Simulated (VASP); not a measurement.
# HfO2 (Fm-3m) in VASP: G0W0 quasiparticle levels with PBE

Aim: the G0W0 quasiparticle levels of HfO2 with PBE.

Everything below comes from runs of VASP 6.6.1. Logs are shortened: lines on timing, memory, paths and dates and some standing lists are left out, and cuts for length are marked.

**1. The cell of the first run**

The structure is cubic, space group Fm-3m (No. 225). The conventional cell has a = 5.058 Å, b = 5.058 Å, c = 5.058 Å, α = 90.00°, β = 90.00°, γ = 90.00°. Within 2.9 Å of Hf (site symmetry m-3m) lie 8 O at 2.19 Å. Within 2.9 Å of O (site symmetry -43m) lie 4 Hf at 2.19 Å and 6 O at 2.53 Å.

**2. G0W0 quasiparticle levels, PBE**

Contents of POSCAR:

```
HfO2
1.0
    0.0000000000      2.5291823181      2.5291823181
    2.5291823181      0.0000000000      2.5291823181
    2.5291823181      2.5291823181      0.0000000000
Hf O
1 2
Direct
    0.0000000000      0.0000000000      0.0000000000
    0.2500000000      0.2500000000      0.2500000000
    0.7500000000      0.7500000000      0.7500000000
```

Contents of INCAR.step1:

```
SYSTEM = HfO2
PREC     = Accurate       ! precision mode
ENCUT    = 500            ! plane-wave cutoff, eV
EDIFF    = 1E-8           ! SCF threshold, eV
ISMEAR   = 0              ! smearing method
SIGMA    = 0.01           ! smearing width, eV
LREAL    = .False.        ! projectors in reciprocal space
LASPH    = .True.         ! aspherical terms in the spheres
NELM     = 80             ! most SCF steps
ALGO     = Normal         ! electronic algorithm
LWAVE    = .True.         ! write WAVECAR
LCHARG   = .False.        ! write CHGCAR
GGA      = PE             ! functional
```

Contents of INCAR.step2:

```
SYSTEM = HfO2
PREC     = Accurate       ! precision mode
ENCUT    = 500            ! plane-wave cutoff, eV
EDIFF    = 1E-8           ! SCF threshold, eV
ISMEAR   = 0              ! smearing method
SIGMA    = 0.01           ! smearing width, eV
LREAL    = .False.        ! projectors in reciprocal space
LASPH    = .True.         ! aspherical terms in the spheres
NELM     = 1              ! most SCF steps
ALGO     = Exact          ! electronic algorithm
LWAVE    = .True.         ! write WAVECAR
LCHARG   = .False.        ! write CHGCAR
GGA      = PE             ! functional
NBANDS   = 72             ! bands
LOPTICS  = .True.         ! frequency-dependent dielectric function
ISTART   = 1
```

Contents of INCAR.step3:

```
SYSTEM = HfO2
PREC     = Accurate       ! precision mode
ENCUT    = 500            ! plane-wave cutoff, eV
EDIFF    = 1E-8           ! SCF threshold, eV
ISMEAR   = 0              ! smearing method
SIGMA    = 0.01           ! smearing width, eV
LREAL    = .False.        ! projectors in reciprocal space
LASPH    = .True.         ! aspherical terms in the spheres
ALGO     = EVGW0          ! electronic algorithm
LWAVE    = .False.        ! write WAVECAR
LCHARG   = .False.        ! write CHGCAR
GGA      = PE             ! functional
NELMGW   = 1            
NBANDS   = 72             ! bands
ENCUTGW  = 80.0           ! cutoff of the response function
NOMEGA   = 48             ! frequency points
PRECFOCK = Fast         
ISTART   = 1            
NBANDSGW = 20
```

Contents of KPOINTS:

```
regular mesh
0
Gamma
  4 4 4
  0 0 0
```

Potentials or basis: VASP PAW PBE potentials, release 64 (Hf_sv_GW, O_GW).

Command:

```bash
$ cat potpaw_PBE.64/Hf_sv_GW/POTCAR potpaw_PBE.64/O_GW/POTCAR > POTCAR
$ cp INCAR.step1 INCAR
$ mpirun -np 1 vasp_std > vasp.out
$ cp INCAR.step2 INCAR
$ mpirun -np 1 vasp_std > vasp.out
$ cp INCAR.step3 INCAR
$ mpirun -np 1 vasp_std > vasp.out
```

OUTCAR:

```text
SYSTEM = HfO2
   PREC = Accurate
   ENCUT = 500
   EDIFF = 1E-8
   ISMEAR = 0
   LREAL = .False.
   LASPH = .True.
   GGA = PE
   NELMGW = 1
   ENCUTGW = 80.0
   PRECFOCK = Fast
   ISTART = 1

 ion  position               nearest neighbor table
   1  0.000  0.000  0.000-   3 2.19   3 2.19   3 2.19   2 2.19   3 2.19   2 2.19   2 2.19   2 2.19

   2  0.250  0.250  0.250-   1 2.19   1 2.19   1 2.19   1 2.19
   3  0.750  0.750  0.750-   1 2.19   1 2.19   1 2.19   1 2.19

  LATTYP: Found a face centered cubic cell.
 ALAT       =     5.0583646362

  Lattice vectors:

 A1 = (   0.0000000000,   2.5291823181,   2.5291823181)
 A2 = (   2.5291823181,   0.0000000000,   2.5291823181)
 A3 = (   2.5291823181,   2.5291823181,   0.0000000000)

Analysis of symmetry for initial positions (statically):
=====================================================================
 Subroutine PRICEL returns:
 Original cell was already a primitive cell.

 Routine SETGRP: Setting up the symmetry group for a
 face centered cubic supercell.

 Subroutine GETGRP returns: Found 48 space group operations
 (whereof 48 operations were pure point group operations)
 out of a pool of 48 trial point group operations.

The static configuration has the point symmetry O_h .

Analysis of symmetry for dynamics (positions and initial velocities):
=====================================================================
 Subroutine PRICEL returns:
 Original cell was already a primitive cell.

 Routine SETGRP: Setting up the symmetry group for a
 face centered cubic supercell.

 Subroutine GETGRP returns: Found 48 space group operations
 (whereof 48 operations were pure point group operations)
 out of a pool of 48 trial point group operations.

The dynamic configuration has the point symmetry O_h .

 Subroutine INISYM returns: Found 48 space group operations
 (whereof 48 operations are pure point group operations),
 and found     1 'primitive' translations

----------------------------------------------------------------------------------------

                                     Primitive cell

  volume of cell :      32.3572

  direct lattice vectors                    reciprocal lattice vectors
     0.000000000  2.529182318  2.529182318    -0.197692352  0.197692352  0.197692352
     2.529182318  0.000000000  2.529182318     0.197692352 -0.197692352  0.197692352
     2.529182318  2.529182318  0.000000000     0.197692352  0.197692352 -0.197692352

  length of vectors
     3.576803936  3.576803936  3.576803936     0.342413197  0.342413197  0.342413197

  position of ions in fractional coordinates (direct lattice)
     0.000000000  0.000000000  0.000000000
     0.250000000  0.250000000  0.250000000
     0.750000000  0.750000000  0.750000000

  ion indices of the primitive-cell ions
   primitive index   ion index
                 1           1
                 2           2
                 3           3

----------------------------------------------------------------------------------------

 KPOINTS: regular mesh

Automatic generation of k-mesh.
 Grid dimensions read from file:
 generate k-points for:    4    4    4

 Generating k-lattice:

  Cartesian coordinates                     Fractional coordinates (reciprocal lattice)
    -0.049423088  0.049423088  0.049423088     0.250000000  0.000000000  0.000000000
     0.049423088 -0.049423088  0.049423088     0.000000000  0.250000000  0.000000000
     0.049423088  0.049423088 -0.049423088     0.000000000  0.000000000  0.250000000

  Length of vectors
     0.085603299  0.085603299  0.085603299

  Shift w.r.t. Gamma in fractional coordinates (k-lattice)
     0.000000000  0.000000000  0.000000000

 Subroutine IBZKPT returns following result:
 ===========================================

 Found      8 irreducible k-points:

 Following reciprocal coordinates:
            Coordinates               Weight
  0.000000  0.000000  0.000000      1.000000
  0.250000  0.000000  0.000000      8.000000
  0.500000  0.000000  0.000000      4.000000
  0.250000  0.250000  0.000000      6.000000
  0.500000  0.250000  0.000000     24.000000
 -0.250000  0.250000  0.000000     12.000000
  0.500000  0.500000  0.000000      3.000000
 -0.250000  0.500000  0.250000      6.000000
   k-points           NKPTS =      8   k-points in BZ     NKDIM =     64   number of bands    NBANDS=     72
   number of dos      NEDOS =    301   number of ions     NIONS =      3
   total plane-waves  NPLWV =  21952
   dimension x,y,z NGX =    28 NGY =   28 NGZ =   28
   dimension x,y,z NGXF=    56 NGYF=   56 NGZF=   56
   ions per type =               1   2
   NGX,Y,Z   is equivalent  to a cutoff of  13.01, 13.01, 13.01 a.u.
   NGXF,Y,Z  is equivalent  to a cutoff of  26.03, 26.03, 26.03 a.u.
 SYSTEM =  HfO2
   PREC   = accura    normal or accurate (medium, high low for compatibility)
   ISTART =      1    job   : 0-new  1-cont  2-samecut
   ICHARG =      0    charge: 1-file 2-atom 10-const
   ISPIN  =      1    spin polarized calculation?
   LNONCOLLINEAR =      F non collinear calculations
   LSORBIT =      F    spin-orbit coupling
   LASPH  =      T    aspherical Exc in radial PAW
   ENCUT  =  500.0 eV  36.75 Ry    6.06 a.u.   6.52  6.52  6.52*2*pi/ulx,y,z
   NELM   =     60;   NELMIN=  2; NELMDL=  0     # of ELM steps
   EDIFF  = 0.1E-07   stopping-criterion for ELM
   LREAL  =      F    real-space projection
   EDIFFG = 0.1E-06   stopping-criterion for IOM
   NSW    =      0    number of steps for IOM
   IBRION =     -1    ionic relax: 0-MD 1-quasi-New 2-CG
   NFREE  =      0    steps in history (QN), initial steepest desc. (CG)
   ISIF   =      0    stress and relaxation
   ISYM   =      3    0-nonsym 1-usesym 2-fastsym
   POTIM  = 0.5000    time-step for ionic-motion
   TEBEG  =    0.0;   TEEND  =   0.0 temperature during run
   PSTRESS=    0.0 pullay stress
   NELECT =      24.0000    total number of electrons
   NUPDOWN=      -1.0000    fix difference up-down
   EMIN   =  10.00;   EMAX   =-10.00  energy-range for DOS
   EFERMI =   0.00;   METHOD = LEGACY
   ISMEAR =     0;   SIGMA  =   0.01  broadening in eV -4-tet -1-fermi 0-gaus
   EFERMI_NEDOS =   21; number of points for ismear=-14 and -15
   IALGO  =     38    algorithm
   IMIX   =      4    mixing-type and parameters
     AMIX     =   0.40;   BMIX     =  1.00
     AMIX_MAG =   1.60;   BMIX_MAG =  1.00
  volume/ion in A,a.u.               =      10.79        72.79
  Fermi-wavevector in a.u.,A,eV,Ry     =   1.481910  2.800404 29.879166  2.196057
  Thomas-Fermi vector in A             =   2.595761
   LORBIT       =      0    0 simple, 1 ext, 2 COOP (PROOUT), +10 PAW based schemes
   GGA     = PE    functional components
   LHFCALC =     T    Hartree Fock is set to
   PRECFOCK=fast      Normal, Fast or Accurate (Low or Medium for compatibility)
   ENCUT4O =  -1.0   cutoff for four orbital integrals eV
   NKREDX  =     1    reduce k-point grid by
   NKREDY  =     1    reduce k-point grid by
   NKREDZ  =     1    reduce k-point grid by
   AEXX    =    1.0000 exact exchange contribution
   HFSCREEN=    0.0000 screening length (either q_TF or 0.3 A-1)
   HFSCREENC=   0.0000 screening length for correlation (either q_TF or 0.3 A-1)
   ENCUTFOCK=  -1.0 apply spherical cutoff to Coloumb kernel
   IVDW    =     0    specifies the selected vdW correction
   LEPSILON=     F    determine dielectric tensor
   LRPA    =     F    only Hartree local field effects (RPA)
   LRPAFORCE           =     F    calculate RPA forces
   ENCUTGW             =  80.0    cutoff for response function in eV
   ENCUTGWSOFT         =  64.0    soft cutoff for Coulomb kernel in GW response function in eV
   ENCUTLF             =  -1.0    cutoff for local field effects
   NELMGW              =     1    number of iterations in solving QP/BSE equation
   NELMHF              =     1    number of iterations in the inner HF iteration
   NKREDLFX            =     1    NKREDLFY  =   1   NKREDLFZ  =   1
 non-spin polarized calculation
 Gauss-broadening in eV      SIGMA  =   0.01
  energy-cutoff  :      500.00
  volume of cell :       32.36
 maximum number of plane-waves:       869
 NGX is ok and might be reduce to    28
  NGX = 16; NGY = 16; NGZ = 16
   NGX = 13   NGY = 13   NGZ = 13
 maximum number of plane-waves:        59
 NGX is ok and might be reduce to    14

 QP shifts <psi_nk| G(iteration)W_0 |psi_nk>: iteration 1
 for sc-GW calculations column KS-energies equals QP-energies in previous step
 and V_xc(KS)=  KS-energies - (<T + V_ion + V_H > + <T+V_H+V_ion>^1  + <V_x>^1)

 k-point   1 :       0.0000    0.0000    0.0000
  band No.  KS-energies  QP-energies   sigma(KS)   V_xc(KS)     V^pw_x(r,r')   Z            occupation Imag(sigma)

      1     -54.0972     -55.6930     -23.1703     -20.6396     -35.0659       0.6306       2.0000       1.8931
      2     -22.5633     -24.6547     -22.0290     -19.3339     -28.0515       0.7760       2.0000       0.6580
      3     -22.5633     -24.6547     -22.0290     -19.3339     -28.0515       0.7760       2.0000       0.6580
      4     -22.5633     -24.6547     -22.0290     -19.3339     -28.0515       0.7760       2.0000       0.6580
      5     -11.7552     -13.6452     -21.1892     -18.5346     -30.3609       0.7120       2.0000       1.4569
      6      -8.6489     -10.5839     -23.3295     -20.7255     -32.0627       0.7431       2.0000       1.2028
[... 12 lines left out ...]
     19      21.2480      22.0200      -9.3140     -10.2398      -4.2969       0.8339       0.0000      -0.4661
     20      21.2480      22.0200      -9.3140     -10.2398      -4.2969       0.8339       0.0000      -0.4661

 k-point   2 :       0.2500    0.0000    0.0000
  band No.  KS-energies  QP-energies   sigma(KS)   V_xc(KS)     V^pw_x(r,r')   Z            occupation Imag(sigma)

      1     -54.0899     -55.6959     -23.1803     -20.6445     -35.0654       0.6333       2.0000       1.8970
      2     -22.7968     -24.8640     -21.8667     -19.1691     -28.1330       0.7663       2.0000       0.7896
      3     -22.5886     -24.6875     -22.0212     -19.3163     -28.0617       0.7759       2.0000       0.6740
      4     -22.5886     -24.6875     -22.0212     -19.3163     -28.0617       0.7759       2.0000       0.6740
      5     -11.0436     -12.9608     -21.6602     -19.0049     -30.5733       0.7221       2.0000       1.3638
      6      -9.1893     -11.1187     -22.9077     -20.3012     -31.6578       0.7402       2.0000       1.2364
[... 12 lines left out ...]
     19      19.7772      20.5516     -11.2763     -12.2221      -6.2206       0.8188       0.0000      -0.4653
     20      23.2083      24.1599      -9.9000     -11.0500      -4.6115       0.8275       0.0000      -0.5658
[... 102 lines left out ...]
      3     -22.6903     -24.8010     -21.9774     -19.2376     -28.0908       0.7704       2.0000       0.7371
      4     -22.6903     -24.8010     -21.9774     -19.2376     -28.0908       0.7704       2.0000       0.7371
      5     -10.0087     -11.8963     -22.3749     -19.7758     -31.3118       0.7262       2.0000       1.3057
      6      -9.5495     -11.4979     -22.8277     -20.2053     -31.2446       0.7430       2.0000       1.1724
[... 12 lines left out ...]
     19      20.9286      21.8503     -12.1312     -13.2717      -6.7927       0.8081       0.0000      -0.5989
     20      22.1130      23.0254     -11.5334     -12.6408      -5.9906       0.8239       0.0000      -0.8243

 k-point   8 :      -0.2500    0.5000    0.2500
  band No.  KS-energies  QP-energies   sigma(KS)   V_xc(KS)     V^pw_x(r,r')   Z            occupation Imag(sigma)

      1     -54.0780     -55.7247     -23.1977     -20.6528     -35.0644       0.6471       2.0000       1.9029
      2     -22.8684     -24.9353     -21.8301     -19.1309     -28.1654       0.7658       2.0000       0.8285
      3     -22.8684     -24.9353     -21.8301     -19.1309     -28.1654       0.7658       2.0000       0.8285
      4     -22.6927     -24.7989     -21.9719     -19.2334     -28.0859       0.7691       2.0000       0.7365
      5      -9.7727     -11.6861     -22.6105     -19.9984     -31.2763       0.7325       2.0000       1.2357
      6      -9.7727     -11.6861     -22.6105     -19.9984     -31.2763       0.7325       2.0000       1.2357
[... 12 lines left out ...]
     19      21.2871      22.1175     -13.2233     -14.2431      -7.8595       0.8143       0.0000      -0.5922
     20      23.1026      24.3566     -11.7857     -13.3301      -6.2420       0.8120       0.0000      -0.6571
```

It took 69 s on 1 thread of Intel Xeon Platinum 8488C (Sapphire Rapids), shared host; peak memory 0.28 GiB.

Results:

```yaml
Quasiparticle_gap: 5.04 eV
Least_direct_quasiparticle_gap: 5.04 eV
Band_gap_of_the_starting_levels_on_the_mesh: 3.81 eV
Least_direct_gap_of_the_starting_levels_on_the_mesh: 3.81 eV
```

Caveat: the k points lie up to 0.54 Å⁻¹ apart; screening cutoff and mesh are small and nothing is extrapolated, so the quasiparticle values aren't converged; spin-orbit coupling is left out, which moves the levels of the heavy elements.

A closer look at the VASP input:

There is a fault in the input of the VASP run above. The frequency grid, with NOMEGA = 48 and OMEGAMAX left to VASP, is too coarse. By default VASP stretches the grid to reach the deepest valence level, and Hf_sv_GW holds deep semicore states, so few points are left for the transitions near the gap.

So the calculation was run again with these lines in the INCAR, and nothing else changed:

```
NOMEGA = 96
OMEGAMAX = 30
```

A third run, with NOMEGA = 192, tests whether that is enough.

|  | first run | second run | third run |
| --- | --- | --- | --- |
| quasiparticle gap (eV) | 5.04 | 4.95 | 4.94 |

The coarse grid made the gap 0.09 eV wider than the second run's. Refining further moves it by only 0.01 eV, so about 4.94 eV is the value to keep from these settings. The k mesh, the bands and the response cutoff are unchanged, so this says nothing about their convergence.

All runs used VASP 6.6.1, the later ones in a build with local bug fixes that don't change this comparison. The second took 86 s on one core of an Intel Xeon Platinum 8259CL, on a shared host.
